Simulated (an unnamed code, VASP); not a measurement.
# SnTeS: VASP beside the unnamed code, part 2 of 2

Aim: how closely do two programs agree when they are given the same cell, functional and k mesh? The cell is taken from a series of runs on this material, whose earlier steps may have relaxed, scaled, displaced or heated it; both programs get it as it stands.

VASP 6.6.1 and the unnamed code.

So far: Starting point; VASP: zone-centre phonons, PBE, pair 1.

## 3. The unnamed code: zone-centre phonons, PBE, pair 1

Level of this step: the unnamed code beside VASP: Kohn-Sham DFT, plane waves, PBE (unnamed code).

The unnamed code runs on its PAW soft_1 files.

The same cell, functional, mesh and smearing now go to the unnamed code, which takes its cutoff from its data sets.

Input file input.yaml:

```yaml
crystal:
  lattice:
    - [3.9729930666, 0.0, 0.0]
    - [-1.9864965333, 3.4407129248, 0.0]
    - [0.0, 0.0, 30.0]
  atoms:
    - { symbol: Sn, position: [0.0, 0.0, 0.3371082242] }
    - { symbol: S, position: [0.3333333333, 0.6666666667, 0.3838791478] }
    - { symbol: Te, position: [0.6666666667, 0.3333333333, 0.2756792946] }
  periodic: [true, true, false]
kpoints:
  mp_grid: { grid: [12, 12, 1] }
hamiltonian:
  xc: pbe
  pseudopotentials: { kind: paw, paw: { folder: soft_1 } }
scf:
  occupations: { method: methfessel_paxton, width: 0.2 }
output:
  eigenvalues: true
phonons:
  method: dfpt
```

Launch:

```
> dft run input.yaml --threads 8 --pin off --max-ram 16384MiB --backend cpu --events-out ev --progress --plain --runs-dir out
```

Numbers of over 12 decimals in the logs are rounded to 6 here.

What it wrote:

```text
Engine: dft, aarch64-unknown-linux-gnu
Pseudopotentials: kind: paw
Pseudopotential: Sn, paw, valence charge 14, recommended cutoff 420 eV (normal), soft_1/Sn.paw
Pseudopotential: S, paw, valence charge 6, recommended cutoff 420 eV (normal), soft_1/S.paw
Pseudopotential: Te, paw, valence charge 16, recommended cutoff 420 eV (normal), soft_1/Te.paw
Functional definition: PBE
  parameter kappa = 0.804
  parameter beta = 0.066725
  exchange = pbe_x(kappa = kappa, mu = beta*pi^2/3)
  correlation = pbe_c(beta = beta)
Crystal: 3 atoms, lattice volume = 410.098 Å³
Basis set: ecut = 420 eV, 8117 PW (Γ), exchange–correlation on 54×54×432 points (8 copies of the dense FFT grid, shifted against one another)
Bands: 22, of which v1, the nominal top of the filled ones, is band 18 counted from 1 (17 counted from 0)
Symmetry: 6 space group operations
k-points: 43 of 144 (irreducible under 2 space group operations, time reversal used)
Non-local potential: Sn, projectors of the file, l = 0: 2, l = 1: 2, l = 2: 2, l = 3: 1
Non-local potential: S, projectors of the file, l = 0: 2, l = 1: 2, l = 2: 1
Non-local potential: Te, projectors of the file, l = 0: 2, l = 1: 2, l = 2: 2, l = 3: 1
PAW form: soft (Blöchl's): semilocal exchange-correlation on the pseudo side does not see the compensation charge
PAW one-centre angular grid: Sn, 590 points (default); XC on 64 Gauss nodes
PAW one-centre angular grid: S, 110 points (default); XC on 64 Gauss nodes
PAW one-centre angular grid: Te, 590 points (default); XC on 64 Gauss nodes
Initial density: superposition of atomic densities (neutral atoms: chi_scale 0, normalization atom)
Initial wavefunctions: pseudopotential atomic-orbital guess
Functional: x = pbe(κ = 0.804, μ = 0.219515), c = pbe(β = 0.066725)
SCF iter   1: F=—  HF=-13907.185257 eV  |F-HF|=—  |Δ(HF+E_count)|=         —  Δρ=1.38e-2  dr2=1.73e0  ethr=3.10e-3  ⟨swp⟩=14.1  Hψ=7711  notcnv=0
preconditioner: auto → LDOS  [metal: Δε(μ)=0.150 eV  Ē_g=8.725 eV  σ=0.200 eV  W_gap=0.48  n_scr=16 (ndim 8)  ℏωp=7.3 eV  f_vac=0.756  D(μ)=1.13/eV (n_scr^D=6)  β→1.0]
SCF iter   2: F=—  HF=-13907.019718 eV  |F-HF|=—  |Δ(HF+E_count)|=   1.66e-1  S|Δr|=    0.00e0  Δρ=1.01e-2  dr2=1.53e0  ethr=3.10e-3  ⟨swp⟩=4.2  Hψ=2349  notcnv=0
SCF iter   3: F=—  HF=-13906.827382 eV  |F-HF|=—  |Δ(HF+E_count)|=   1.92e-1  S|Δr|=    0.00e0  Δρ=1.55e-3  dr2=5.82e-2  ethr=3.10e-3  ⟨swp⟩=3.6  Hψ=1769  notcnv=0
SCF iter   4: F=—  HF=-13906.823860 eV  |F-HF|=—  |Δ(HF+E_count)|=   3.52e-3  S|Δr|=    0.00e0  Δρ=5.94e-4  dr2=2.51e-3  ethr=1.62e-4  ⟨swp⟩=2.3  Hψ=1600  notcnv=0
SCF iter   5: F=—  HF=-13906.823442 eV  |F-HF|=—  |Δ(HF+E_count)|=   4.18e-4  S|Δr|=    0.00e0  Δρ=1.30e-4  dr2=7.12e-5  ethr=6.97e-6  ⟨swp⟩=3.0  Hψ=1813  notcnv=0
SCF iter   6: F=—  HF=-13906.823510 eV  |F-HF|=—  |Δ(HF+E_count)|=   6.83e-5  S|Δr|=    0.00e0  Δρ=4.16e-5  dr2=5.51e-6  ethr=1.98e-7  ⟨swp⟩=3.5  Hψ=2082  notcnv=0
SCF iter   7: F=—  HF=-13906.823520 eV  |F-HF|=—  |Δ(HF+E_count)|=   9.71e-6  S|Δr|=    0.00e0  Δρ=1.16e-5  dr2=5.86e-7  ethr=1.53e-8  ⟨swp⟩=3.4  Hψ=2054  notcnv=0
SCF iter   8: F=—  HF=-13906.823567 eV  |F-HF|=—  |Δ(HF+E_count)|=   4.69e-5  S|Δr|=    0.00e0  Δρ=2.95e-6  dr2=3.08e-8  ethr=1.63e-9  ⟨swp⟩=2.6  Hψ=1692  notcnv=0
SCF iter   9: F=—  HF=-13906.823567 eV  |F-HF|=—  |Δ(HF+E_count)|=   1.28e-7  S|Δr|=    0.00e0  Δρ=1.47e-6  dr2=1.18e-8  ethr=8.56e-11  ⟨swp⟩=3.1  Hψ=2103  notcnv=0
SCF iter  10: F=—  HF=-13906.823567 eV  |F-HF|=—  |Δ(HF+E_count)|=   4.83e-9  S|Δr|=    0.00e0  Δρ=2.89e-7  dr2=4.65e-10  ethr=3.29e-11  ⟨swp⟩=3.3  Hψ=2211  notcnv=0
SCF iter  11: F=—  HF=-13906.823567 eV  |F-HF|=—  |Δ(HF+E_count)|=   5.30e-9  S|Δr|=    0.00e0  Δρ=7.58e-8  dr2=1.55e-11  ethr=1.29e-12  ⟨swp⟩=3.7  Hψ=2048  notcnv=0
SCF iter  12: F=-13906.823567 eV  HF=-13906.823567 eV  |F-HF|=1.80e-10  |Δ(HF+E_count)|=   1.49e-9  S|Δr|=    0.00e0  Δρ=1.78e-8  dr2=1.37e-12  ethr=1.00e-12  ⟨swp⟩=13.7  Hψ=7007  notcnv=0
SCF 1 converged in 12 iterations: F = -13906.823567 eV  dr2 = 1.37e-12
  greatest PAW one-centre occupation: 0.998 electrons in one spin orbital (limit 2), on the Te atom at site 2 (counted from 0), in its partial waves of l = 2
DFPT response loops at Γ: preconditioner auto → none (partly filled bands, converged f_vac=0.760); β = 0.50; Broyden in place of MSR1
SCF converged after 12 iterations
Stability not checked: this state was not tested for a lower state beside it, because cold or Methfessel-Paxton smearing, or corrected tetrahedra, fill the levels in a way that the test cannot read (fill_not_monotonic; see scf.lower_state_search)
Free energy (F): -13906.823567 eV
Harris-Foulkes:  -13906.823567 eV  (|F-HF|=1.80e-10)
Internal energy: -13906.822527 eV  (E = F + TS)
E sigma→0 (E₀):  -13906.823307 eV
Entropy (-TS):   -0.001040 eV (-0.347 meV/atom)
Fermi energy:    -5.389015 eV
--- Per-component energies (eV) ---
  E_band       = -856.518142
  E_kinetic    = 442.836483
  E_local      = -54115.374907  (includes V_loc(G=0)·N_el)
  E_nonlocal   = 245.217980
  E_hartree    = 26781.985139
  E_xc         = -334.759490
  E_vxc        = -261.647973  (∫ρ·V_xc dr)
  E_paw        = -9650.782204  (= ΣΔE_a)
  E_vpaw       = -731.520462  (= ΣTr[D̂ρ^β])
  E_aug_tail   = 0.000387  (compensation charges beyond the density's cutoff)
  E_ewald      = 22724.054085
  E_smearing   = -0.001040  (= −TS)
  E_closure    = -0.000000  (closes the sum)
  Σ components = -13906.823567   (vs F -13906.823567, Δ=0.00e0)
--- Band table (eV; the first three rows and the last of 43) ---
  k-point 0: bands = [... 14 lower, -7.1895, -6.9746, -5.2969, -5.2969, -5.0001, -2.6122, -1.8099, -1.8099]
  k-point 1: bands = [... 14 lower, -7.2883, -6.9493, -5.8696, -5.3603, -4.6457, -2.3271, -1.8006, -1.6603]
  k-point 2: bands = [... 14 lower, -7.5358, -6.9624, -6.7148, -5.5203, -4.3184, -2.4162, -1.3064, -1.1691]
  k-point 42: bands = [... 14 lower, -9.0895, -8.2363, -7.0731, -6.3983, -4.4550, -1.5112, -0.8376, -0.4680]
--- Phonons (Γ-DFPT): 6 representative perturbations + reference, on 43 of 144 k-points (Σ response iterations 28) ---
  k mesh reduced under 2 symmetry operations, with k and −k counted as one. Each operation leaves every solved perturbation unchanged. A smaller set is not used because it would not reduce the number of displacements times k-points to solve
  ASR residual: 1.286e-5 → 0.000e0 eV/Å²; symmetrization residual: 2.468e-5 eV/Å²
  ASR residual per site (eV/Å²): 8.81e-6 1.27e-5 1.29e-5
  Γ frequencies (cm⁻¹): 0.00 0.00 0.00 84.64 84.64 136.23 143.02 143.02 273.12
  non-analytic LO–TO correction: not included (Born effective charges unavailable; polar crystals: no LO–TO splitting at Γ)
```

Wall time 91 s (8 threads of Arm Neoverse N1, shared host); peak memory 1.9 GiB.

## 4. Comparison

Known differences besides the potentials themselves: the unnamed code cuts the interaction across the vacuum, VASP repeats the sheet with a dipole correction (LDIPOL); the data sets hold 36 valence electrons in the unnamed code (on its PAW soft_1 files) and 26 in VASP; the cutoff is 420 eV in the unnamed code and 500 eV in VASP. Total energies have different zeros and are not compared.

Compared:

```tsv
quantity	unnamed code	VASP	difference
frequency 1 of the sorted lists (cm⁻¹)	0.0	-49.0	+49.0
```

That frequency is where the two lists differ most. Here are all the zone-centre modes by rising frequency (cm⁻¹; imaginary ones negative). Three are rigid translations and should lie at zero:

```tsv
program	modes
unnamed code	0.0, 0.0, 0.0, 84.6, 84.6, 136.2, 143.0, 143.0, 273.1
VASP	-49.0, -0.3, -0.3, 84.7, 84.7, 126.2, 141.4, 141.4, 283.7
```

Not compared: the zone-centre modes one by one (VASP has an acoustic mode far from zero). Where the cell holds vacuum, a pressure given here is an average over it and none of the material.

## 5. The unnamed code: zone-centre phonons, PBE, pair 2

Second derivatives magnify differences that forces hide, and they need a tight electronic threshold.

The cell is taken from a series of runs on this material, whose earlier steps may have relaxed, scaled, displaced or heated it; both programs get it as it stands.

input.yaml, the sections that differ from step 3:

```yaml
crystal:
  lattice:
    - [4.0898458038, 0.0, 0.0]
    - [-2.0449229019, 3.3732479654, 0.0]
    - [0.0, 0.0, 30.0]
  atoms:
    - { symbol: Sn, position: [0.0033527674, 0.0067055348, 0.3371073093] }
    - { symbol: S, position: [0.3348493878, 0.6696987755, 0.3836764359] }
    - { symbol: Te, position: [0.6617978449, 0.3235956897, 0.2758829213] }
  periodic: [true, true, false]
# kpoints, hamiltonian, scf, output, phonons: as in step 3
```

What it wrote:

```text
zone centre: on kpoints.mp_grid the ground state, and the responses unless they are solved on pairs of k-points, stand on 43 of the mesh's 144 k-points, reduced under 2 symmetry operations, with k and −k counted as one. Each operation leaves every solved displacement unchanged or reverses it
[...]
Crystal: 3 atoms, lattice volume = 413.882 Å³
[...]
k-point 2: bands = [... 14 lower, -7.6578, -6.8592, -6.7380, -5.7613, -4.3979, -2.5734, -1.4780, -1.0968]
  k-point 42: bands = [... 14 lower, -9.0270, -8.3008, -7.0691, -6.3590, -4.3697, -1.4789, -0.7870, -0.3580]
[...]
ASR residual: 2.930e-5 → 0.000e0 eV/Å²; symmetrization residual: 1.659e-5 eV/Å²
  ASR residual per site (eV/Å²): 2.93e-5 8.01e-6 1.42e-5
  Γ frequencies (cm⁻¹): 0.00 0.00 0.00 81.50 90.13 128.64 139.65 154.76 271.24
[...]
[key lines of the parts left out:]
SCF converged after 12 iterations
Free energy (F): -13906.807154 eV
Fermi energy:    -5.433991 eV
```

Wall time 2.1 min (8 threads of Arm Neoverse N1, shared host); peak memory 2 GiB.

## 6. VASP: zone-centre phonons, PBE, pair 2

The same cell, functional, mesh and smearing now go to VASP, with its own data sets.

Input file INCAR:

```
SYSTEM = SnTeS
PREC = Accurate
ENCUT = 500
EDIFF = 1E-08
NELM = 120
ISMEAR = 1
SIGMA = 0.2
LREAL = .FALSE.
ALGO = Normal
GGA = PE
NBANDS = 19
LORBIT = 11
LWAVE = .FALSE.
LCHARG = .FALSE.
ISIF = 2
LDIPOL = .TRUE.
IDIPOL = 3
DIPOL = 0.5 0.5 0.332
LVHAR = .TRUE.
IBRION = 8
LASPH = .TRUE.
GGA_COMPAT = .FALSE.
NELMDL = -8
KPAR = 2
```

Input file POSCAR:

```
SnTeS
1.0
    4.0898458038      0.0000000000      0.0000000000
   -2.0449229019      3.3732479654      0.0000000000
    0.0000000000      0.0000000000     30.0000000000
Sn S Te
1 1 1
Direct
    0.0033527674      0.0067055348      0.3371073093
    0.3348493878      0.6696987755      0.3836764359
    0.6617978449      0.3235956897      0.2758829213
```

Input file KPOINTS:

```
Automatic mesh
0
Gamma
12 12 1
0 0 0
```

The projector-augmented-wave data sets are Sn_d, S and Te (PBE family, release 64).

Launch:

```
> mpirun -np 2 vasp_std
```

What it wrote:

```text
[... set-up lines as in an earlier step ...]
 entering main loop
       N       E                     dE             d eps       ncg     rms          rms(c)
DAV:   1     0.166016319802E+03    0.16602E+03   -0.99380E+03  1970   0.962E+02
DAV:   2     0.778071854984E+01   -0.15824E+03   -0.15534E+03  2180   0.211E+02
DAV:   3    -0.112695790299E+02   -0.19050E+02   -0.18954E+02  2153   0.822E+01
DAV:   4    -0.118523477658E+02   -0.58277E+00   -0.58192E+00  2400   0.174E+01
[...]
DAV:  31    -0.114979612079E+02   -0.34605E-07    0.35730E-10  1553   0.425E-05    0.853E-05
DAV:  32    -0.114979612674E+02   -0.59498E-07   -0.21370E-11  1471   0.622E-05    0.692E-05
DAV:  33    -0.114979612690E+02   -0.15602E-08    0.39463E-10  1584   0.258E-05
   1 F= -.11497961E+02 E0= -.11497969E+02  d E =0.237778E-04
 Linear response reoptimize wavefunctions to high precision
DAV:   1    -0.114979612762E+02   -0.72337E-08    0.36536E-10  1669   0.312E-05
DAV:   2    -0.114979612762E+02    0.18190E-11    0.43459E-10  1318   0.109E-05
 Linear response DOF=           9
 Linear response progress:
[...]
RMM:  13    -0.432325525119E-01   -0.17711E-07    0.28244E-08  3380   0.482E-05    0.427E-06
RMM:  14    -0.432325402432E-01    0.12269E-07    0.39275E-08  3596   0.177E-05    0.366E-06
RMM:  15    -0.432325394398E-01    0.80344E-09   -0.14517E-08  3327   0.920E-06    0.240E-06
 first order change of Fermi-energy  -0.16072E+00
 force on displaced ion       3 direction 2 :   0.000  -1.725   0.197
 Linear response progress:
  Degree of freedom:   9/  9
       N       E                     dE             d eps       ncg     rms          rms(c)
RMM:   1    -0.791658264760E-01   -0.79166E-01    0.39562E-02  3642   0.139E+00
RMM:   2    -0.710182987263E-01    0.81475E-02   -0.75948E-03  3319   0.427E-01    0.190E-01
RMM:   3    -0.705202400226E-01    0.49806E-03   -0.50077E-03  3226   0.277E-01    0.163E-01
RMM:   4    -0.689555586088E-01    0.15647E-02   -0.64289E-04  2926   0.118E-01    0.596E-02
[...]
RMM:  18    -0.692474879074E-01    0.20493E-06   -0.72528E-08  3248   0.508E-05    0.113E-05
RMM:  19    -0.692472378755E-01    0.25003E-06   -0.37869E-09  3280   0.454E-05    0.474E-06
RMM:  20    -0.692472404407E-01   -0.25652E-08    0.33533E-08  3493   0.132E-05    0.280E-06
 first order change of Fermi-energy  -0.13225E+01
 force on displaced ion       3 direction 3 :  -0.000   0.223  -6.052
 Linear response finished
```

From OUTCAR (step 6):

```text
  Total       -1.4550823     -0.8514905      0.0004102      0.0000000     -0.0032107      0.0000000
  in kB       -5.6327656     -3.2962028      0.0015879      0.0000000     -0.0124289      0.0000000
  external PRESSURE =      -2.9757935 kB  Pullay stress =       0.0000000 kB

 POSITION                                       TOTAL-FORCE (eV/Angst)
 -----------------------------------------------------------------------------------
      0.00000      0.02262     10.11322         0.000000      0.003044      0.003632
      0.00000      2.25906     11.51029        -0.000000     -0.002737      0.003551
      2.04492      1.09157      8.27649        -0.000000     -0.000308     -0.007183
 -----------------------------------------------------------------------------------
    total drift:                               -0.000001      0.000534     -0.000129

[... 2 further parts left out ...]
```

## 7. Side by side

What differs besides the data sets and the points named for the pairs above, as far as they apply: the data sets hold 36 valence electrons in the unnamed code (on its PAW soft_1 files) and 26 in VASP. Total energies have different zeros and are not compared.

The two programs side by side:

```tsv
quantity	unnamed code	VASP	difference
frequency 1 of the sorted lists (cm⁻¹)	0.0	-48.3	+48.3
```

That frequency is where the two lists differ most. Here are all the zone-centre modes by rising frequency (cm⁻¹; imaginary ones negative). Three are rigid translations and should lie at zero:

```tsv
program	modes
unnamed code	0.0, 0.0, 0.0, 81.5, 90.1, 128.6, 139.7, 154.8, 271.2
VASP	-48.3, -0.5, -0.4, 81.2, 90.0, 127.2, 129.8, 152.9, 281.6
```

Not compared: the zone-centre modes one by one (VASP has an acoustic mode far from zero). Where the cell holds vacuum, a pressure given here is an average over it and none of the material.

## 8. What came out

```json
{
 "difference in frequency 1 of the sorted lists (zone-centre phonons, PBE, pair 1)": "49 cm⁻¹",
 "difference in frequency 1 of the sorted lists (zone-centre phonons, PBE, pair 2)": "48 cm⁻¹"
}
```

The difference in frequency 1 of the sorted lists is 49 cm⁻¹ (zone-centre phonons, PBE, pair 1). The data sets hold unlike numbers of valence electrons (36 in the unnamed code and 26 in VASP), so part of the differences may come from the potentials. What causes the difference of the zone-centre phonons, PBE, pair 1 pair stays open here. What causes the difference of the zone-centre phonons, PBE, pair 2 pair stays open here. How closely two codes agree says nothing of how well the functional describes the real material.

## Correction: the dipole correction in a response run

The input of VASP's phonon run in step 6 combines linear response (IBRION = 8) with the dipole correction (LDIPOL). VASP doesn't warn of that, but in this version the combination can spoil the modes that move atoms along the normal. The modes show it: a free slab can be moved in any direction at no cost, so three of them must be zero, yet only two lie within 10 cm⁻¹ of zero.

The rerun leaves the dipole correction out. Changes to INCAR:

```diff
-LDIPOL = .TRUE.
-IDIPOL = 3
-DIPOL = 0.5 0.5 0.332
-LVHAR = .TRUE.
-KPAR = 2
+KPAR = 16
```

KPAR shares the k points among the ranks. The runs side by side:

| run | LDIPOL |
| --- | --- |
| first run | on |
| rerun | off |
| finite displacements | on |

The modes in cm⁻¹, with imaginary ones negative and each column sorted, so that a row need not be the same vibration throughout:

| no. | first run | rerun | finite displacements | unnamed code, unchanged |
| --- | --- | --- | --- | --- |
| 1 | -48.3 | -0.5 | -0.3 | 0.0 |
| 2 | -0.5 | -0.4 | -0.2 | 0.0 |
| 3 | -0.4 | -0.2 | -0.2 | 0.0 |
| 4 | 81.2 | 81.3 | 81.3 | 81.5 |
| 5 | 90.0 | 90.0 | 90.1 | 90.1 |
| 6 | 127.2 | 127.1 | 127.2 | 128.6 |
| 7 | 129.8 | 139.7 | 139.8 | 139.7 |
| 8 | 152.9 | 152.9 | 153.1 | 154.8 |
| 9 | 281.6 | 271.5 | 271.8 | 271.2 |

Finite displacements (IBRION = 6) are an independent check, and do work with the dipole correction. Row by row, the rerun and that check differ by at most 0.3 cm⁻¹. The first run was on 2 MPI ranks of AMD EPYC 7R43 (Zen 3), shared host. The new runs used another build of VASP 6.6.1, on 16 MPI ranks of AMD EPYC (Zen 4) in a virtual machine, shared host.

Other runs of this study shared this setting, and were rerun too (modes are numbered from the lowest):

| run | quantity | first | rerun |
| --- | --- | --- | --- |
| PBE phonon run, first cell vector 3.973 Å | mode 1 (cm⁻¹) | -49.0 | -0.3 |
|  | mode 6 (cm⁻¹) | 126.2 | 136.6 |

Row by row, the first run and the rerun differ most at no. 1 (-48.3 against -0.5 cm⁻¹), no. 7 (129.8 against 139.7 cm⁻¹) and no. 9 (281.6 against 271.5 cm⁻¹). Row by row, the rerun and the unnamed code differ by at most 1.9 cm⁻¹. The new values replace the first ones. The other numbers above are still those of the first settings.

[Lines on the potential files, build, host, timing and source positions are cut from VASP's logs without a mark.]

[Logs are printed without paths, hosts, clocks, repeated set-up lines and the standing remarks that a program may print on its own settings, such as how far it seeks lower states.]

[Hosts, paths, dates, database ids (printed as entryN), source tags and the programs' standing remarks are cut or masked in the printed files.]

[VASP runs that did not converge can be left out without a line of their own.]
